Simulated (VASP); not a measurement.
# CaMn2Bi2: what a Hubbard U does to the moments

How do the moments of CaMn2Bi2 change with U? The starting structure is a computed structure from the Materials Project. The reference starts from ferromagnetic moments.

Method: Kohn-Sham DFT with plane waves and PAW; PBEsol, PBEsol+U (Mn d 1 eV), PBEsol+U (Mn d 2 eV) and PBEsol+U (Mn d 4 eV), in VASP 6.6.1.

**1. Set-up**

It takes space group P-3m1 (No. 164, trigonal). Conventional cell: a = 4.626 Å, b = 4.626 Å, c = 7.729 Å, α = 90.00°, β = 90.00°, γ = 120.00°. Bi has 4 Mn at 2.86 to 2.87 Å and 3 Ca at 3.29 Å nearest. Mn has 4 Bi at 2.86 to 2.87 Å nearest. Nearest to Ca lie 6 Bi at 3.29 Å. Farther neighbours are not listed.

As a file:

```cif
data_structure
_symmetry_space_group_name_H-M 'P 1'
_symmetry_Int_Tables_number 1
_cell_length_a 4.6264
_cell_length_b 4.6264
_cell_length_c 7.7288
_cell_angle_alpha 90.000
_cell_angle_beta 90.000
_cell_angle_gamma 120.000
_cell_volume 143.26
loop_
_atom_site_label
_atom_site_type_symbol
_atom_site_fract_x
_atom_site_fract_y
_atom_site_fract_z
_atom_site_occupancy
Bi1 Bi 0.33333 0.66667 0.75119 1
Bi2 Bi 0.66667 0.33333 0.24881 1
Mn3 Mn 0.33333 0.66667 0.37927 1
Mn4 Mn 0.66667 0.33333 0.62074 1
Ca5 Ca 0.00000 0.00000 0.00000 1
```

**2. Run with PBEsol**

PBEsol restores the gradient expansion of exchange and is tuned for the cells of solids.

The input, INCAR:

```
SYSTEM = CaMn2Bi2
PREC = Accurate
ENCUT = 400
EDIFF = 1E-06
NELM = 150
ISMEAR = 1
SIGMA = 0.1
LREAL = .FALSE.
ALGO = Normal
GGA = PS
NBANDS = 43
ISPIN = 2
MAGMOM = 0 0 4 4 0
LMAXMIX = 4
LORBIT = 11
LWAVE = .FALSE.
LCHARG = .FALSE.
KPAR = 4
```

The input, POSCAR:

```
CaMn2Bi2
1.0
    4.6263818529      0.0000000000      0.0000000000
   -2.3131909265      4.0065642123      0.0000000000
    0.0000000000      0.0000000000      7.7287920000
Bi Mn Ca
2 2 1
Direct
    0.3333333333      0.6666666667      0.7511910000
    0.6666666667      0.3333333333      0.2488090000
    0.3333333333      0.6666666667      0.3792650000
    0.6666666667      0.3333333333      0.6207350000
    0.0000000000      0.0000000000      0.0000000000
```

The input, KPOINTS:

```
Automatic mesh
0
Gamma
8 8 4
0 0 0
```

The projector-augmented-wave data sets are Bi_d, Mn_pv and Ca_sv (PBE family, release 64).

The run is started by

```
$ mpirun -np 4 vasp_std
```

The log of the run:

```text
[banner, memory and clock lines left out]
running    4 mpi-ranks, on    1 nodes
 distrk:  each k-point on    1 cores,    4 groups
 distr:  one band on    1 cores,    1 groups

 POSCAR found type information on POSCAR BiMnCa
 POSCAR found :  3 types and       5 ions
|                                                                             |
|               ----> ADVICE to this user running VASP <----                  |
|                                                                             |
|     You enforced a specific xc type in the INCAR file but a different       |
|     [... a line on the potential file left out ...]
|     I HOPE YOU KNOW WHAT YOU ARE DOING!                                     |
|                                                                             |

 LDA part: xc-table for (Slater+PW92), standard interpolation
 POSCAR, INCAR and KPOINTS ok, starting setup
 FFT: planning ... GRIDC
 FFT: planning ... GRID_SOFT
 FFT: planning ... GRID
 WAVECAR not read
 entering main loop
       N       E                     dE             d eps       ncg     rms          rms(c)
DAV:   1     0.720763317892E+03    0.72076E+03   -0.31444E+04  6068   0.151E+03
DAV:   2     0.352444364427E+02   -0.68552E+03   -0.66758E+03  6048   0.474E+02
DAV:   3    -0.283160358276E+02   -0.63560E+02   -0.61782E+02  6999   0.161E+02
DAV:   4    -0.317041245409E+02   -0.33881E+01   -0.33458E+01  9098   0.354E+01
DAV:   5    -0.318988564569E+02   -0.19473E+00   -0.19400E+00  9780   0.658E+00    0.133E+01
DAV:   6    -0.333300389693E+02   -0.14312E+01   -0.51677E+01  7632   0.382E+01    0.267E+01
DAV:   7    -0.291927242043E+02    0.41373E+01   -0.18992E+01  7153   0.274E+01    0.812E+00
DAV:   8    -0.295001612870E+02   -0.30744E+00   -0.14193E+00  7330   0.505E+00    0.501E+00
DAV:   9    -0.293531453556E+02    0.14702E+00   -0.13241E+00  7336   0.919E+00    0.348E+00
DAV:  10    -0.294380897496E+02   -0.84944E-01   -0.22364E-01  7155   0.274E+00    0.203E+00
DAV:  11    -0.294504286947E+02   -0.12339E-01   -0.59961E-02  7613   0.172E+00    0.491E-01
DAV:  12    -0.294519555770E+02   -0.15269E-02   -0.88443E-03  8546   0.406E-01    0.216E-01
DAV:  13    -0.294520271617E+02   -0.71585E-04   -0.12964E-03  7170   0.206E-01    0.630E-02
DAV:  14    -0.294520705470E+02   -0.43385E-04   -0.23530E-04  8612   0.110E-01    0.351E-02
DAV:  15    -0.294520835258E+02   -0.12979E-04   -0.24487E-05  8667   0.303E-02    0.152E-02
DAV:  16    -0.294520853797E+02   -0.18539E-05   -0.55240E-06  6428   0.160E-02    0.486E-03
DAV:  17    -0.294520850340E+02    0.34574E-06   -0.88621E-07  3964   0.604E-03
   1 F= -.29452085E+02 E0= -.29452585E+02  d E =0.150013E-02  mag=     9.1993
```

The job ended after 2.1 min (4 MPI ranks of Intel Xeon Platinum 8488C (Sapphire Rapids), shared host; peak memory 1.5 GiB).

Lines that name or quote the potential files are left out of all logs, and their timing lines are given in words.

OUTCAR, selected parts (step 2):

```text
ion  position               nearest neighbor table
   1  0.333  0.667  0.751-   4 2.86   4 2.86   4 2.86   3 2.87   5 3.29   5 3.29   5 3.29
   2  0.667  0.333  0.249-   3 2.86   3 2.86   3 2.86   4 2.87   5 3.29   5 3.29   5 3.29
   3  0.333  0.667  0.379-   2 2.86   2 2.86   2 2.86   1 2.87
   4  0.667  0.333  0.621-   1 2.86   1 2.86   1 2.86   2 2.87
   5  0.000  0.000  0.000-   1 3.29   2 3.29   2 3.29   1 3.29   2 3.29   1 3.29

  LATTYP: Found a hexagonal cell.
 ALAT       =     4.6263818529
 C/A-ratio  =     1.6705910246

 Subroutine GETGRP returns: Found 12 space group operations
 (whereof 12 operations were pure point group operations)

The static configuration has the point symmetry D_3d.

 Found     35 irreducible k-points:

   k-points           NKPTS =     35   k-points in BZ     NKDIM =     35   number of bands    NBANDS=     43

   dimension x,y,z NGX =    30 NGY =   30 NGZ =   50
   dimension x,y,z NGXF=    60 NGYF=   60 NGZF=  100

   ENCUT  =  400.0 eV  29.40 Ry    5.42 a.u.   7.54  7.54 12.60*2*pi/ulx,y,z

   NELECT =      66.0000    total number of electrons

 k-points in reciprocal lattice and weights: Automatic mesh
   0.00000000  0.00000000  0.00000000       0.004
   0.12500000 -0.00000000  0.00000000       0.023
   0.25000000 -0.00000000  0.00000000       0.023
   0.37500000  0.00000000  0.00000000       0.023
   0.50000000 -0.00000000  0.00000000       0.012
   0.12500000  0.12500000  0.00000000       0.023
   0.25000000  0.12500000  0.00000000       0.047
   0.37500000  0.12500000  0.00000000       0.047
   0.25000000  0.25000000  0.00000000       0.023
[...]
0.25000000  0.25000000  0.50000000       0.023
   0.37500000  0.25000000  0.50000000       0.023

 average (electrostatic) potential at core
       1-104.9811       2-104.9811       3 -69.8723       4 -69.8723       5 -45.1820

 E-fermi :   5.0533

 spin component 1
 k-point     1 :       0.0000    0.0000    0.0000
  band No.  band energies     occupation
    ...
     31       2.2773      1.00000
     32       2.3551      1.00000
     33       2.3551      1.00000
     34       4.7522      1.00009
     35       4.7522      1.00009
     36       5.6013     -0.00000
     37       5.7196     -0.00000
     38       6.2192     -0.00000
     39       6.2192     -0.00000
     40       6.6241     -0.00000
    ...

 k-point     2 :       0.1250   -0.0000    0.0000
  band No.  band energies     occupation
    ...
     32       2.3427      1.00000
     33       2.3684      1.00000
     34       3.9240      1.00000
     35       4.5964      1.00000
     36       4.6264      1.00000
     37       5.7691     -0.00000
     38       5.8207     -0.00000
     39       6.5561     -0.00000
     40       6.9190     -0.00000
     41       7.3894      0.00000
    ...

 k-point     3 :       0.2500   -0.0000    0.0000
  band No.  band energies     occupation
    ...
     33       2.3500      1.00000
     34       2.9856      1.00000
     35       3.6003      1.00000
     36       4.1956      1.00000
     37       4.9899      0.93431
     38       5.2853     -0.00249
     39       6.8321     -0.00000
     40       6.9440     -0.00000
     41       8.0150      0.00000
     42       8.0859      0.00000
    ...

 k-point     4 :       0.3750    0.0000    0.0000
  band No.  band energies     occupation
    ...
     34       2.6578      1.00000
     35       3.0150      1.00000
     36       3.7500      1.00000
     37       4.1344      1.00000
     38       4.9514      1.02691
     39       6.5372     -0.00000
     40       7.3157      0.00000
     41       8.0857      0.00000
     42       8.2745      0.00000
     43       8.4163      0.00000

 k-point     5 :       0.5000   -0.0000    0.0000
  band No.  band energies     occupation
    ...
     34       2.7305      1.00000
     35       2.9485      1.00000
     36       3.5390      1.00000
     37       3.6024      1.00000
     38       4.8429      1.00565
     39       6.4081     -0.00000
     40       7.5041      0.00000
     41       7.8256      0.00000
     42       8.4689      0.00000
     43       8.4843      0.00000

 k-point     6 :       0.1250    0.1250    0.0000
  band No.  band energies     occupation
    ...
     33       2.3685      1.00000
     34       3.2402      1.00000
     35       3.8024      1.00000
     36       4.2249      1.00000
     37       5.0293      0.69636
     38       5.5712     -0.00000
     39       6.7783     -0.00000
     40       7.4552      0.00000
     41       7.6607      0.00000
     42       7.9542      0.00000
    ...

  Total       -2.3616040     -2.3616040     -2.4044800      0.0000000      0.0000000      0.0000000
  in kB      -26.4114629    -26.4114629    -26.8909748      0.0000000      0.0000000      0.0000000
  external PRESSURE =     -26.5713002 kB  Pullay stress =       0.0000000 kB

  energy-cutoff  :      400.00
  volume of cell :      143.26
      direct lattice vectors                 reciprocal lattice vectors
     4.626381853  0.000000000  0.000000000     0.216151635  0.124795204  0.000000000
    -2.313190926  4.006564212  0.000000000     0.000000000  0.249590409  0.000000000
     0.000000000  0.000000000  7.728792000     0.000000000  0.000000000  0.129386326

 POSITION                                       TOTAL-FORCE (eV/Angst)
 -----------------------------------------------------------------------------------
     -0.00000      2.67104      5.80580         0.000000      0.000000     -0.154210
      2.31319      1.33552      1.92299        -0.000000     -0.000000      0.154210
     -0.00000      2.67104      2.93126         0.000000     -0.000000      0.024727
      2.31319      1.33552      4.79753        -0.000000      0.000000     -0.024727
      0.00000      0.00000      0.00000         0.000000      0.000000      0.000000
 -----------------------------------------------------------------------------------
    total drift:                               -0.000000      0.000000     -0.000000

  FREE ENERGIE OF THE ION-ELECTRON SYSTEM (eV)
  ---------------------------------------------------
  free  energy   TOTEN  =       -29.4520850340 eV

  energy  without entropy=      -29.4535851667  energy(sigma->0) =      -29.45258508

 total charge
# of ion       s       p       d       tot
------------------------------------------
    1        1.429   1.681   9.892  13.002
    2        1.429   1.681   9.892  13.002
    3        0.268   6.169   4.915  11.352
    4        0.268   6.169   4.915  11.352
    5        2.037   5.834   0.237   8.108
--------------------------------------------------
tot          5.431  21.533  29.853  56.817

 magnetization (x)
# of ion       s       p       d       tot
------------------------------------------
    1        0.008  -0.038   0.015  -0.015
    2        0.008  -0.038   0.015  -0.015
    3        0.048   0.045   4.027   4.120
    4        0.048   0.045   4.027   4.120
    5        0.005   0.001   0.042   0.049
--------------------------------------------------
tot          0.118   0.015   8.126   8.258

[... 6 further parts left out ...]
```

Another run with the same input but another start ends lower by 99 meV an atom, with moments of up to 4.0 μB that cancel in the cell; so the state that PBEsol gives here isn't the lowest.

Experiment finds antiferromagnetic order in this phase (below 150 K, arxiv:1907.07203), so this ferromagnetic run describes another state. The run shows no gap at this level; if that holds and bands cross the Fermi level widely, this k-mesh is coarse for it. The PAW data sets were made with PBE, which is usual practice but a small mismatch for other functionals. At this level the cell is under a tension of 2.7 GPa, so at these settings it is away from equilibrium.

PBEsol: the moments inside the Mn spheres have a mean size of 4.12 μB, and the cell carries 9.20 μB, with no gap.

**3. Run with PBEsol+U (Mn d 1 eV)**

The U is chosen by hand, not computed for this crystal, and pushes the named shell towards whole occupations. Against step 2 the input has LDAU = .TRUE., LDAUTYPE = 2, LDAUL = -1 2 -1, LDAUU = 0 1 0, LDAUJ = 0 0 0, LDAUPRINT = 1 and LASPH = .TRUE..

INCAR, as its differences from that of step 2:

```diff
@@ -13,2 +13,9 @@
 MAGMOM = 0 0 4 4 0
+LDAU = .TRUE.
+LDAUTYPE = 2
+LDAUL = -1 2 -1
+LDAUU = 0 1 0
+LDAUJ = 0 0 0
+LDAUPRINT = 1
+LASPH = .TRUE.
 LMAXMIX = 4
```

POSCAR is that of step 2.

KPOINTS is that of step 2.

The run is started by

```
$ mpirun -np 4 vasp_std
```

The log of the run:

```text
[banner, memory and clock lines left out]
running    4 mpi-ranks, on    1 nodes
[...]
[... a notice as in an earlier step ...]

 LDA part: xc-table for (Slater+PW92), standard interpolation
 POSCAR, INCAR and KPOINTS ok, starting setup
[...]
entering main loop
       N       E                     dE             d eps       ncg     rms          rms(c)
DAV:   1     0.722815699322E+03    0.72282E+03   -0.31454E+04  6068   0.151E+03
DAV:   2     0.368667438643E+02   -0.68595E+03   -0.66804E+03  6048   0.475E+02
DAV:   3    -0.267628351139E+02   -0.63630E+02   -0.61854E+02  6940   0.161E+02
DAV:   4    -0.301465497366E+02   -0.33837E+01   -0.33450E+01  9130   0.354E+01
[...]
DAV:  14    -0.286561620663E+02   -0.55820E-04   -0.15501E-04  9025   0.702E-02    0.361E-02
DAV:  15    -0.286561722631E+02   -0.10197E-04   -0.30183E-05  6808   0.314E-02    0.662E-03
DAV:  16    -0.286561728120E+02   -0.54894E-06   -0.28779E-06  6383   0.128E-02
   1 F= -.28656173E+02 E0= -.28655190E+02  d E =-.294991E-02  mag=     9.5548
```

The job ended after 2.2 min (4 MPI ranks; peak memory 1.6 GiB; 8.2 min of CPU time).

Parts of OUTCAR (step 3):

```text
  Total       -1.3248614     -1.3248614     -1.4684015      0.0000000     -0.0000000      0.0000000
  in kB      -14.8168479    -14.8168479    -16.4221567      0.0000000     -0.0000000      0.0000000
  external PRESSURE =     -15.3519508 kB  Pullay stress =       0.0000000 kB

 POSITION                                       TOTAL-FORCE (eV/Angst)
 -----------------------------------------------------------------------------------
     -0.00000      2.67104      5.80580         0.000000     -0.000000      0.058407
      2.31319      1.33552      1.92299        -0.000000      0.000000     -0.058407
     -0.00000      2.67104      2.93126        -0.000000      0.000000     -0.018242
      2.31319      1.33552      4.79753         0.000000     -0.000000      0.018242
      0.00000      0.00000      0.00000         0.000000      0.000000      0.000000
 -----------------------------------------------------------------------------------
    total drift:                               -0.000000      0.000000      0.000000

  FREE ENERGIE OF THE ION-ELECTRON SYSTEM (eV)
  ---------------------------------------------------
  free  energy   TOTEN  =       -28.6561728120 eV

  energy  without entropy=      -28.6532228990  energy(sigma->0) =      -28.65518951

 magnetization (x)
# of ion       s       p       d       tot
------------------------------------------
    1        0.008  -0.027   0.014  -0.005
    2        0.008  -0.027   0.014  -0.005
    3        0.050   0.048   4.186   4.284
    4        0.050   0.048   4.186   4.284
    5        0.005   0.002   0.042   0.048
--------------------------------------------------
tot          0.119   0.044   8.442   8.606

[... 2 parts as in an earlier step ...]

[... 1 further part left out ...]
[key lines of the parts left out:]
E-fermi :   5.1946
```

PBEsol+U (Mn d 1 eV): the moments inside the Mn spheres have a mean size of 4.28 μB, and the cell carries 9.55 μB, with no gap.

**4. Run with PBEsol+U (Mn d 2 eV)**

Against step 2 the input has LDAU = .TRUE., LDAUTYPE = 2, LDAUL = -1 2 -1, LDAUU = 0 2 0, LDAUJ = 0 0 0, LDAUPRINT = 1 and LASPH = .TRUE..

INCAR, as its differences from that of step 3:

```diff
@@ -16,3 +16,3 @@
 LDAUL = -1 2 -1
-LDAUU = 0 1 0
+LDAUU = 0 2 0
 LDAUJ = 0 0 0
```

POSCAR is that of step 3.

KPOINTS is that of step 3.

The run is started by

```
$ mpirun -np 4 vasp_std
```

The log of the run:

```text
[... set-up lines as in an earlier step ...]
 entering main loop
       N       E                     dE             d eps       ncg     rms          rms(c)
DAV:   1     0.724840166719E+03    0.72484E+03   -0.31465E+04  6068   0.151E+03
DAV:   2     0.384566072862E+02   -0.68638E+03   -0.66845E+03  6048   0.475E+02
DAV:   3    -0.252268004206E+02   -0.63683E+02   -0.61882E+02  6924   0.161E+02
DAV:   4    -0.286210098292E+02   -0.33942E+01   -0.33547E+01  9162   0.355E+01
[...]
DAV:  14    -0.279737248619E+02   -0.93692E-05   -0.32766E-05  8388   0.479E-02    0.937E-03
DAV:  15    -0.279737269114E+02   -0.20495E-05   -0.68432E-06  7780   0.164E-02    0.457E-03
DAV:  16    -0.279737271401E+02   -0.22868E-06   -0.10853E-06  4866   0.714E-03
   1 F= -.27973727E+02 E0= -.27973517E+02  d E =-.629024E-03  mag=     9.7614
```

It took 2.5 min on 4 MPI ranks; peak memory 1.6 GiB; 8.7 min of CPU time.

[end of part 1 of 2]

[Lines on the potential files, build, host, timing and source positions are cut from VASP's logs without a mark.]

[Logs are printed without paths, hosts, clocks, repeated set-up lines and the standing remarks that a program may print on its own settings, such as how far it seeks lower states.]

[Hosts, paths, dates, database ids (printed as entryN), source tags and the programs' standing remarks are cut or masked in the printed files.]
